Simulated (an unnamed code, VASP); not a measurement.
**One calculation of Ir4Pt, two programs**

The input INCAR:

```
PREC = Accurate ; ENCUT = 600
EDIFF = 1E-6 ; ISMEAR = 0
SIGMA = 0.1 ; LREAL = F
LASPH = T ; NELM = 60
ALGO = Fast ; ISIF = 3
LWAVE = F ; LCHARG = F
GGA = PE ; IBRION = 2
NSW = 100 ; EDIFFG = -0.01
```

Contents of KPOINTS:

```
regular mesh
0
Gamma
  12 12 4
```

POSCAR

```
Ir4Pt
1.0
    2.7655435530      0.0000000000      0.0000000000
   -1.3827717765      2.3950309722      0.0000000000
    0.0000000000      0.0000000000     11.1664413295
Ir Pt
4 1
Direct
    0.3333333333      0.6666666667      0.7942504156
    0.3333333333      0.6666666667      0.4000701005
    0.6666666667      0.3333333333      0.2057495844
    0.6666666667      0.3333333333      0.5999298995
    0.0000000000      0.0000000000      0.0000000000
```

Input for the unnamed code:

```yaml
crystal:
  lattice:
    - [2.765543553, 0.0, 0.0]
    - [-1.3827717765, 2.3950309722, 0.0]
    - [0.0, 0.0, 11.1664413295]
  atoms:
    - { symbol: Ir, position: [0.3333333333, 0.6666666667, 0.7942504156] }
    - { symbol: Ir, position: [0.3333333333, 0.6666666667, 0.4000701005] }
    - { symbol: Ir, position: [0.6666666667, 0.3333333333, 0.2057495844] }
    - { symbol: Ir, position: [0.6666666667, 0.3333333333, 0.5999298995] }
    - { symbol: Pt, position: [0.0, 0.0, 0.0] }
basis:
  ecutwfc: 420
kpoints:
  mp_grid: { grid: [12, 12, 4] }
hamiltonian:
  xc: pbe
scf:
  occupations: { method: gaussian, width: 0.1 }
output:
  forces: true
  stress: true
  eigenvalues: true
relax:
  adjacent_minimum: "off"
  f_tol: 0.01
  max_steps: 80
  cell: { stress_tol: 0.05 }
```

Change from the starting cell: species swapped into the Co4H type (P-3m1, No. 164).

Alike in both runs: task relaxation of cell and atoms; functional PBE; k mesh 12 × 12 × 4; occupations gaussian, width 0.1 eV; no spin polarisation.

|  | VASP | unnamed code |
| --- | --- | --- |
| version | VASP 6.6.1 | unnamed code |
| potentials or method | VASP PAW PBE potentials, release 64 (Ir, Pt), cutoff 600 eV | scalar-relativistic, plane waves, PAW |
| valence electrons in the cell | 46 | 86 |

The unnamed code gave:

| Property | Result |
| --- | --- |
| gap on the k mesh at the Fermi level, each at its own relaxed structure (eV) | none |
| relaxed volume (Å³/atom) | 14.75 |
| relaxed cell length with the largest relative difference (Å) | 11.204 |

Q: What did VASP give for the same quantities?

A: gap on the k mesh at the Fermi level, each at its own relaxed structure (eV): none; relaxed volume (Å³/atom): 14.76; relaxed cell length with the largest relative difference (Å): 11.208.

A gap of «none» marks a metal or a gap that the smearing closes. VASP's potentials hold 46 valence electrons a cell and the unnamed code's 86, so a difference there can come from the potentials and not from the codes.

Neither program's run includes spin-orbit coupling. Noted on VASP's run: too few bands were computed for a metal, which may touch its energy and stress.

Cost of the runs:

- unnamed code: 52 s of wall time on 1 thread of an Intel Xeon Platinum 8488C (Sapphire Rapids), started by `dft run input.yaml --threads 1 --pin off --max-ram 2560MiB --backend cpu --events-out ev --progress --plain --runs-dir out`.

Each run was timed once on a host shared with other jobs, which can slow it. The unnamed code's time covers its whole relaxation, of 6 steps. The unnamed code was a development build. These times show the scale of the cost.

Follow-up:

The output of the VASP run above holds a warning:

```
Your highest band is occupied at some k-points! Unless you are
performing a calculation for an insulator or semiconductor, without
unoccupied bands, you have included TOO FEW BANDS!! Please increase
the parameter NBANDS in file INCAR to ensure that the highest band
is unoccupied at all k-points. It is always recommended to include
a few unoccupied bands to accelerate the convergence of
molecular-dynamics runs (even for insulators or semiconductors),
since the presence of unoccupied bands improves wavefunction
prediction and helps to suppress 'band-crossings'.
```

With 27 bands the highest one wasn't always empty. A run without an empty band can't tell whether further states should be occupied, and if they should, its results are off.

So the calculation was run again with this line in the INCAR, all else as before:

```
NBANDS = 38
```

The warning no longer appears.

|  | first run | second run |
| --- | --- | --- |
| relaxed volume per atom (Å³) | 14.76 | 14.76 |
| relaxed length of the third cell vector (Å) | 11.208 | 11.209 |

Here the values hardly move, which could only be known by checking.

Both runs used VASP 6.6.1, the later one in a build with local bug fixes.
